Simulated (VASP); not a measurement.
# Which face does Pb expose?, part 2 of 4

How do surface energy, work function and relaxation of Pb depend on the face?

VASP 6.6.1; PBE; plane waves and PAW (Pb).

So far. Step 3 (The bulk reference, job self-consistent run, k-mesh …): The run ends at a pressure of -0.17 GPa.

### 4. Relaxing the slab, 7 atoms, face Pb(111)

System of this step: Pb(111). The cell holds 7 atoms: 7 Pb. Its edges and angles: a = 3.557 Å, b = 3.557 Å, c = 32.424 Å, α = 90.0°, β = 90.0°, γ = 60.0°. It derives from Pb. 7 layers of fcc Pb, cut at this functional's lattice. Vacuum lies along c.

All atoms relax at the fixed cell.

Contents of INCAR:

```
SYSTEM = Pb
PREC = Normal
ENCUT = 320
EDIFF = 1E-05
NELM = 120
ISMEAR = 1
SIGMA = 0.15
LREAL = .FALSE.
ALGO = Fast
GGA = PE
NBANDS = 21
LORBIT = 11
LWAVE = .FALSE.
LCHARG = .FALSE.
KPAR = 4
IBRION = 2
NSW = 40
ISIF = 2
EDIFFG = -0.03
POTIM = 0.4
MAXMIX = 40
```

Contents of POSCAR:

```
Pb
1.0
    3.5566619275      0.0000000000      0.0000000000
    1.7783309637      3.0801595819      0.0000000000
    0.0000000000      0.0000000000     32.4240138198
Pb
7
Direct
    0.0000000000      0.0000000000      0.2313100400
    0.3333333300      0.3333333300      0.3208733600
    0.6666666700      0.6666666700      0.4104366800
    0.0000000000      0.0000000000      0.5000000000
    0.3333333300      0.3333333300      0.5895633200
    0.6666666700      0.6666666700      0.6791266400
    0.0000000000      0.0000000000      0.7686899600
```

Contents of KPOINTS:

```
Automatic mesh
0
Gamma
12 12 1
0 0 0
```

The projector-augmented-wave data sets are Pb (PBE family, release 64).

Launch:

```
> mpirun -np 4 vasp_std
```

The log of the run:

```text
[banner, memory and clock lines left out]
running    4 mpi-ranks, on    1 nodes
 distrk:  each k-point on    1 cores,    4 groups
 distr:  one band on    1 cores,    1 groups

 POSCAR found type information on POSCAR Pb
 POSCAR found :  1 types and       7 ions
 LDA part: xc-table for (Slater+PW92), standard interpolation
 POSCAR, INCAR and KPOINTS ok, starting setup
 FFT: planning ... GRIDC
 FFT: planning ... GRID_SOFT
 FFT: planning ... GRID
 WAVECAR not read
 entering main loop
       N       E                     dE             d eps       ncg     rms          rms(c)
DAV:   1     0.116663876986E+03    0.11666E+03   -0.64338E+03   798   0.656E+02
DAV:   2    -0.108624873328E+02   -0.12753E+03   -0.12235E+03  1147   0.121E+02
DAV:   3    -0.240805578675E+02   -0.13218E+02   -0.12868E+02   963   0.453E+01
DAV:   4    -0.246865698853E+02   -0.60601E+00   -0.60259E+00  1247   0.992E+00
DAV:   5    -0.247021378138E+02   -0.15568E-01   -0.15550E-01  1155   0.158E+00    0.112E+01
RMM:   6    -0.247761050152E+02   -0.73967E-01   -0.49479E-01   835   0.123E+00    0.686E+00
RMM:   7    -0.287325759891E+02   -0.39565E+01   -0.67592E+00  1000   0.359E+00    0.712E+00
RMM:   8    -0.245476989313E+02    0.41849E+01   -0.22723E+00   907   0.258E+00    0.741E-01
RMM:   9    -0.245486878425E+02   -0.98891E-03   -0.25873E-01   926   0.955E-01    0.483E-01
RMM:  10    -0.245498638146E+02   -0.11760E-02   -0.16820E-02   950   0.372E-01    0.402E-01
RMM:  11    -0.245493790244E+02    0.48479E-03   -0.53212E-03   876   0.152E-01    0.114E-01
RMM:  12    -0.245489533471E+02    0.42568E-03   -0.66006E-04   830   0.885E-02    0.785E-02
RMM:  13    -0.245489700482E+02   -0.16701E-04   -0.44204E-04   820   0.496E-02    0.399E-02
RMM:  14    -0.245488357903E+02    0.13426E-03   -0.18768E-04   782   0.391E-02    0.399E-02
RMM:  15    -0.245488528698E+02   -0.17080E-04   -0.48663E-05   637   0.205E-02    0.844E-03
RMM:  16    -0.245488561070E+02   -0.32372E-05   -0.18664E-05   571   0.133E-02
|                                                                             |
|           W    W    AA    RRRRR   N    N  II  N    N   GGGG   !!!           |
|           W    W   A  A   R    R  NN   N  II  NN   N  G    G  !!!           |
|           W    W  A    A  R    R  N N  N  II  N N  N  G       !!!           |
|           W WW W  AAAAAA  RRRRR   N  N N  II  N  N N  G  GGG   !            |
|           WW  WW  A    A  R   R   N   NN  II  N   NN  G    G                |
|           W    W  A    A  R    R  N    N  II  N    N   GGGG   !!!           |
|                                                                             |
|     Your highest band is occupied at some k-points! Unless you are          |
|     performing a calculation for an insulator or semiconductor, without     |
|     unoccupied bands, you have included TOO FEW BANDS!! Please increase     |
|     the parameter NBANDS in file INCAR to ensure that the highest band      |
|     is unoccupied at all k-points. It is always recommended to include      |
|     a few unoccupied bands to accelerate the convergence of                 |
|     molecular-dynamics runs (even for insulators or semiconductors),        |
|     since the presence of unoccupied bands improves wavefunction            |
|     prediction and helps to suppress 'band-crossings'.                      |
|                                                                             |

   1 F= -.24548856E+02 E0= -.24544245E+02  d E =-.245489E+02
 curvature:   0.00 expect dE= 0.000E+00 dE for cont linesearch  0.000E+00
 trial: gam= 0.00000 g(F)=  0.761E-02 g(S)=  0.000E+00 ort = 0.000E+00 (trialstep = 0.100E+01)
 search vector abs. value=  0.761E-02
 bond charge predicted
       N       E                     dE             d eps       ncg     rms          rms(c)
DAV:   1    -0.245557880877E+02   -0.69352E-02   -0.60863E-02  1029   0.994E-01    0.111E-01
RMM:   2    -0.245560504605E+02   -0.26237E-03   -0.36833E-03   797   0.261E-01    0.792E-02
RMM:   3    -0.245558729515E+02    0.17751E-03   -0.47573E-04   826   0.990E-02    0.297E-02
RMM:   4    -0.245558834611E+02   -0.10510E-04   -0.10756E-04   799   0.456E-02    0.151E-02
RMM:   5    -0.245560491772E+02   -0.16572E-03   -0.63759E-05   660   0.302E-02    0.736E-03
RMM:   6    -0.245561413067E+02   -0.92130E-04   -0.11986E-05   544   0.126E-02    0.544E-03
RMM:   7    -0.245562146273E+02   -0.73321E-04   -0.48574E-06   462   0.731E-03    0.247E-03
RMM:   8    -0.245562412877E+02   -0.26660E-04   -0.15979E-06   364   0.497E-03    0.156E-03
RMM:   9    -0.245562759651E+02   -0.34677E-04   -0.19488E-06   353   0.475E-03    0.910E-04
RMM:  10    -0.245562844861E+02   -0.85209E-05   -0.70840E-07   277   0.392E-03
|                                                                             |
|           W    W    AA    RRRRR   N    N  II  N    N   GGGG   !!!           |
|           W    W   A  A   R    R  NN   N  II  NN   N  G    G  !!!           |
|           W    W  A    A  R    R  N N  N  II  N N  N  G       !!!           |
|           W WW W  AAAAAA  RRRRR   N  N N  II  N  N N  G  GGG   !            |
|           WW  WW  A    A  R   R   N   NN  II  N   NN  G    G                |
|           W    W  A    A  R    R  N    N  II  N    N   GGGG   !!!           |
|                                                                             |
|     Your highest band is occupied at some k-points! Unless you are          |
|     performing a calculation for an insulator or semiconductor, without     |
|     unoccupied bands, you have included TOO FEW BANDS!! Please increase     |
|     the parameter NBANDS in file INCAR to ensure that the highest band      |
|     is unoccupied at all k-points. It is always recommended to include      |
|     a few unoccupied bands to accelerate the convergence of                 |
|     molecular-dynamics runs (even for insulators or semiconductors),        |
|     since the presence of unoccupied bands improves wavefunction            |
|     prediction and helps to suppress 'band-crossings'.                      |
|                                                                             |

   2 F= -.24556284E+02 E0= -.24551715E+02  d E =-.742838E-02
[...]
|     Your highest band is occupied at some k-points! Unless you are          |
[... from here on, the cycles between the ionic steps are left out ...]
   3 F= -.24573956E+02 E0= -.24569567E+02  d E =-.251000E-01
[...]
|     Your highest band is occupied at some k-points! Unless you are          |
   4 F= -.24588360E+02 E0= -.24585262E+02  d E =-.395039E-01
   5 F= -.24588367E+02 E0= -.24585162E+02  d E =-.395107E-01
   6 F= -.24589657E+02 E0= -.24586634E+02  d E =-.129024E-02
   7 F= -.24592506E+02 E0= -.24590072E+02  d E =-.413877E-02
   8 F= -.24592656E+02 E0= -.24591452E+02  d E =-.428958E-02
 curvature:  -5.95 expect dE=-0.156E-02 dE for cont linesearch -0.645E-03
 ZBRENT: bracketing found
 ZBRENT: interpolating
 opt :  19.1344  next Energy=   -24.593639 (dE=-0.527E-02)
 bond charge predicted
       N       E                     dE             d eps       ncg     rms          rms(c)
DAV:   1    -0.245919316617E+02    0.72667E-03   -0.25534E-01   798   0.210E+00    0.302E-01
RMM:   2    -0.245932700064E+02   -0.13383E-02   -0.15178E-02   798   0.547E-01    0.208E-01
RMM:   3    -0.245934897230E+02   -0.21972E-03   -0.20154E-03   844   0.203E-01    0.840E-02
RMM:   4    -0.245935502292E+02   -0.60506E-04   -0.41549E-04   899   0.870E-02    0.483E-02
RMM:   5    -0.245935691965E+02   -0.18967E-04   -0.76756E-05   748   0.380E-02    0.301E-02
RMM:   6    -0.245935680344E+02    0.11621E-05   -0.11888E-05   531   0.162E-02
|                                                                             |
|           W    W    AA    RRRRR   N    N  II  N    N   GGGG   !!!           |
|           W    W   A  A   R    R  NN   N  II  NN   N  G    G  !!!           |
|           W    W  A    A  R    R  N N  N  II  N N  N  G       !!!           |
|           W WW W  AAAAAA  RRRRR   N  N N  II  N  N N  G  GGG   !            |
|           WW  WW  A    A  R   R   N   NN  II  N   NN  G    G                |
|           W    W  A    A  R    R  N    N  II  N    N   GGGG   !!!           |
|                                                                             |
|     Your highest band is occupied at some k-points! Unless you are          |
|     performing a calculation for an insulator or semiconductor, without     |
|     unoccupied bands, you have included TOO FEW BANDS!! Please increase     |
|     the parameter NBANDS in file INCAR to ensure that the highest band      |
|     is unoccupied at all k-points. It is always recommended to include      |
|     a few unoccupied bands to accelerate the convergence of                 |
|     molecular-dynamics runs (even for insulators or semiconductors),        |
|     since the presence of unoccupied bands improves wavefunction            |
|     prediction and helps to suppress 'band-crossings'.                      |
|                                                                             |

   9 F= -.24593568E+02 E0= -.24591762E+02  d E =-.520118E-02
 curvature:  -9.06 expect dE=-0.756E-03 dE for cont linesearch -0.784E-05
 trial: gam= 0.09150 g(F)=  0.835E-04 g(S)=  0.000E+00 ort = 0.214E-04 (trialstep = 0.601E+01)
 search vector abs. value=  0.919E-04
 reached required accuracy - stopping structural energy minimisation
```

It took 37 s on 4 MPI ranks of Intel Xeon 6975P-C (Granite Rapids), shared host; peak memory 0.88 GiB; 2.4 min of CPU time.

From OUTCAR (step 4):

```text
  LATTYP: Found a hexagonal cell.
 ALAT       =     3.5566619275
 C/A-ratio  =     9.1164171577

 Subroutine GETGRP returns: Found 12 space group operations
 (whereof 12 operations were pure point group operations)

The static configuration has the point symmetry D_3d.

 Found     19 irreducible k-points:

   k-points           NKPTS =     19   k-points in BZ     NKDIM =     19   number of bands    NBANDS=     21

   dimension x,y,z NGX =    16 NGY =   16 NGZ =  144
   dimension x,y,z NGXF=    32 NGYF=   32 NGZF=  288

   ENCUT  =  320.0 eV  23.52 Ry    4.85 a.u.   5.19  5.19 47.29*2*pi/ulx,y,z

   NELECT =      28.0000    total number of electrons

 E-fermi :   1.5518

 k-point     1 :       0.0000    0.0000    0.0000
  band No.  band energies     occupation
    ...
      6      -7.2243      2.00000
      7      -6.8093      2.00000
      8      -2.1367      2.00000
      9      -1.2493      2.00000
     10       0.0766      2.00000
     11       1.6669      0.03743
     12       3.2960     -0.00000
     13       4.4521     -0.00000
     14       5.2231      0.00000
     15       5.4193      0.00000
    ...

 k-point     2 :       0.0833   -0.0000    0.0000
  band No.  band energies     occupation
    ...
      6      -7.1253      2.00000
      7      -6.7162      2.00000
      8      -2.0107      2.00000
      9      -1.1323      2.00000
     10       0.1757      2.00000
     11       1.7387     -0.07078
     12       3.3375     -0.00000
     13       4.5179     -0.00000
     14       5.2678      0.00000
     15       5.4432      0.00000
    ...

  Total       -0.1352413     -0.1352413     -0.5385880      0.0000000      0.0000000      0.0000000
  in kB       -0.6100105     -0.6100105     -2.4293197      0.0000000      0.0000000      0.0000000
  external PRESSURE =      -1.2164469 kB  Pullay stress =       0.0000000 kB

  energy-cutoff  :      320.00
  volume of cell :      355.21
      direct lattice vectors                 reciprocal lattice vectors
     3.556661927  0.000000000  0.000000000     0.281162511 -0.162329252  0.000000000
     1.778330964  3.080159582  0.000000000     0.000000000  0.324658503  0.000000000
     0.000000000  0.000000000 32.424013820     0.000000000  0.000000000  0.030841339

 POSITION                                       TOTAL-FORCE (eV/Angst)
 -----------------------------------------------------------------------------------
      0.00000      0.00000      7.62203        -0.000000     -0.000000      0.007178
      1.77833      1.02672     10.34316        -0.000000      0.000000      0.028052
      3.55666      2.05344     13.25857        -0.000000      0.000000      0.015597
      0.00000      0.00000     16.21201        -0.000000     -0.000000      0.000000
      1.77833      1.02672     19.16545         0.000000     -0.000000     -0.015597
      3.55666      2.05344     22.08085         0.000000      0.000000     -0.028052
      0.00000      0.00000     24.80199        -0.000000     -0.000000     -0.007178
 -----------------------------------------------------------------------------------
    total drift:                                0.000000     -0.000000      0.000000

  FREE ENERGIE OF THE ION-ELECTRON SYSTEM (eV)
  ---------------------------------------------------
  free  energy   TOTEN  =       -24.5935680344 eV

  energy  without entropy=      -24.5881495749  energy(sigma->0) =      -24.59176188

 total charge
# of ion       s       p       d       tot
------------------------------------------
    1        1.731   1.274   0.053   3.058
    2        1.732   1.332   0.070   3.134
    3        1.743   1.260   0.062   3.065
    4        1.730   1.281   0.060   3.071
    5        1.743   1.260   0.062   3.065
    6        1.732   1.332   0.070   3.134
    7        1.731   1.274   0.053   3.058
--------------------------------------------------
tot         12.142   9.012   0.431  21.585

[... 1 part as in an earlier step ...]

[... 7 further parts left out ...]
```

CONTCAR:

```
Pb
   1.00000000000000
     3.5566619275000000    0.0000000000000000    0.0000000000000000
     1.7783309637000000    3.0801595818999998    0.0000000000000000
     0.0000000000000000    0.0000000000000000   32.4240138198000025
  Pb
     7
Direct
     0.0000000000000000    0.0000000000000000    0.2350734728402492
     0.3333333300000021    0.3333333300000021    0.3189968859982795
     0.6666666699999979    0.6666666699999979    0.4089119134464395
     0.0000000000000000    0.0000000000000000    0.5000000000000000
     0.3333333300000021    0.3333333300000021    0.5910880865535605
     0.6666666699999979    0.6666666699999979    0.6810031140017205
     0.0000000000000000    0.0000000000000000    0.7649265271597507
```

The run keeps the 12 symmetry operations of its start, so it cannot find a distortion of lower symmetry.

The steps of the relaxation:

| step | energy less that of the first step (eV) | largest force (eV/Å) |
| --- | --- | --- |
| 1 | 0.0000 | 0.2236 |
| 2 | -0.0074 | 0.2088 |
| 3 | -0.0251 | 0.1594 |
| 4 | -0.0395 | 0.0573 |
| 5 | -0.0395 | 0.0568 |
| 6 | -0.0408 | 0.0475 |
| 7 | -0.0436 | 0.0331 |
| 8 | -0.0438 | 0.0552 |
| 9 | -0.0447 | 0.0281 |

The atoms that moved most (Å):

| atom | dx | dy | dz | length |
| --- | --- | --- | --- | --- |
| Pb1 | 0.000 | 0.000 | 0.122 | 0.122 |
| Pb7 | 0.000 | 0.000 | -0.122 | 0.122 |
| Pb6 | 0.000 | 0.000 | 0.061 | 0.061 |
| Pb2 | 0.000 | 0.000 | -0.061 | 0.061 |
| Pb3 | 0.000 | 0.000 | -0.049 | 0.049 |
| Pb5 | 0.000 | 0.000 | 0.049 | 0.049 |

Final coordinates:

```xyz
7
Lattice="3.5567 0.0000 0.0000 1.7783 3.0802 0.0000 0.0000 0.0000 32.4240" Properties=species:S:1:pos:R:3
Pb    0.0000    0.0000    7.6220
Pb    1.7783    1.0267   10.3432
Pb    3.5567    2.0534   13.2586
Pb    0.0000    0.0000   16.2120
Pb    1.7783    1.0267   19.1654
Pb    3.5567    2.0534   22.0809
Pb    0.0000    0.0000   24.8020
```

Numbers from this step:

| Item | Value |
| --- | --- |
| electronic cycles | 71 |
| electrons | 28 |
| free energy (TOTEN) | -24.59 eV |
| energy at zero smearing | -24.59 eV |
| Fermi energy | 1.552 eV |

The run ended after 9 ionic steps, 0.045 eV below its first step, once the forces on the free atoms met EDIFFG = -0.03.

The program warns that the highest band is occupied in this run, so too few bands may distort its numbers.

### Rerun: too few bands

The log of the relaxation in step 4 has this warning:

```text
 -----------------------------------------------------------------------------
|                                                                             |
|           W    W    AA    RRRRR   N    N  II  N    N   GGGG   !!!           |
|           W    W   A  A   R    R  NN   N  II  NN   N  G    G  !!!           |
|           W    W  A    A  R    R  N N  N  II  N N  N  G       !!!           |
|           W WW W  AAAAAA  RRRRR   N  N N  II  N  N N  G  GGG   !            |
|           WW  WW  A    A  R   R   N   NN  II  N   NN  G    G                |
|           W    W  A    A  R    R  N    N  II  N    N   GGGG   !!!           |
|                                                                             |
|     Your highest band is occupied at some k-points! Unless you are          |
|     performing a calculation for an insulator or semiconductor, without     |
|     unoccupied bands, you have included TOO FEW BANDS!! Please increase     |
|     the parameter NBANDS in file INCAR to ensure that the highest band      |
|     is unoccupied at all k-points. It is always recommended to include      |
|     a few unoccupied bands to accelerate the convergence of                 |
|     molecular-dynamics runs (even for insulators or semiconductors),        |
|     since the presence of unoccupied bands improves wavefunction            |
|     prediction and helps to suppress 'band-crossings'.                      |
|                                                                             |
 -----------------------------------------------------------------------------
```

With 21 bands, the top one holds electrons at some k points. With no empty band above it, the run can't tell whether further states should hold some too. If they should, the Fermi level and all that follows from it are off.

The rerun has more bands. Changes to INCAR:

```diff
-NBANDS = 21
+NBANDS = 40
```

Started by `mpirun -np 4 vasp_std`, it ends with:

```text
DAV:   1    -0.245935148267E+02    0.31655E-04   -0.28600E-03  1544   0.159E-01    0.998E-02
RMM:   2    -0.245935438177E+02   -0.28991E-04   -0.29057E-04  1516   0.431E-02    0.110E-01
RMM:   3    -0.245935401426E+02    0.36750E-05   -0.29417E-05  1285   0.152E-02
  10 F= -.24593540E+02 E0= -.24591810E+02  d E =-.514587E-02
 curvature: -10.40 expect dE=-0.990E-03 dE for cont linesearch -0.991E-05
 trial: gam= 0.17921 g(F)=  0.952E-04 g(S)=  0.000E+00 ort =-0.226E-04 (trialstep = 0.615E+01)
 search vector abs. value=  0.104E-03
 reached required accuracy - stopping structural energy minimisation
```

Before and after:

| run | bands | energy (eV) | Fermi energy (eV) | wall time |
| --- | --- | --- | --- | --- |
| first run | 21 | -24.5918 | 1.552 | 37 s |
| the same again | 21 | -24.5918 | 1.552 | 69 s |
| test | 32 | -24.5917 | 1.553 | 93 s |
| rerun | 40 | -24.5918 | 1.551 | 98 s |

The last step of the series changes these results by at most 0.002 eV, which is about how well the rerun is converged in this setting. The warning on the bands is gone from the rerun's log. The first run was on 4 MPI ranks of Intel Xeon 6975P-C (Granite Rapids), shared host. The new runs used another build of VASP 6.6.1, on 4 MPI ranks of AMD EPYC (Zen 3) in a virtual machine, shared host.

The Fermi energy goes from 1.552 to 1.551 eV. The other numbers above are still those of the first settings.

[end of part 2 of 4]

[Lines on the potential files, build, host, timing and source positions are cut from VASP's logs without a mark.]

[Logs are printed without paths, hosts, clocks, repeated set-up lines and the standing remarks that a program may print on its own settings, such as how far it seeks lower states.]

[Hosts, paths, dates, database ids (printed as entryN), source tags and the programs' standing remarks are cut or masked in the printed files.]

[Runs that stopped without an error message from VASP are left out.]

[In band tables of VASP the shares of atoms and orbitals are scaled to a sum of 1 inside the atoms' spheres.]
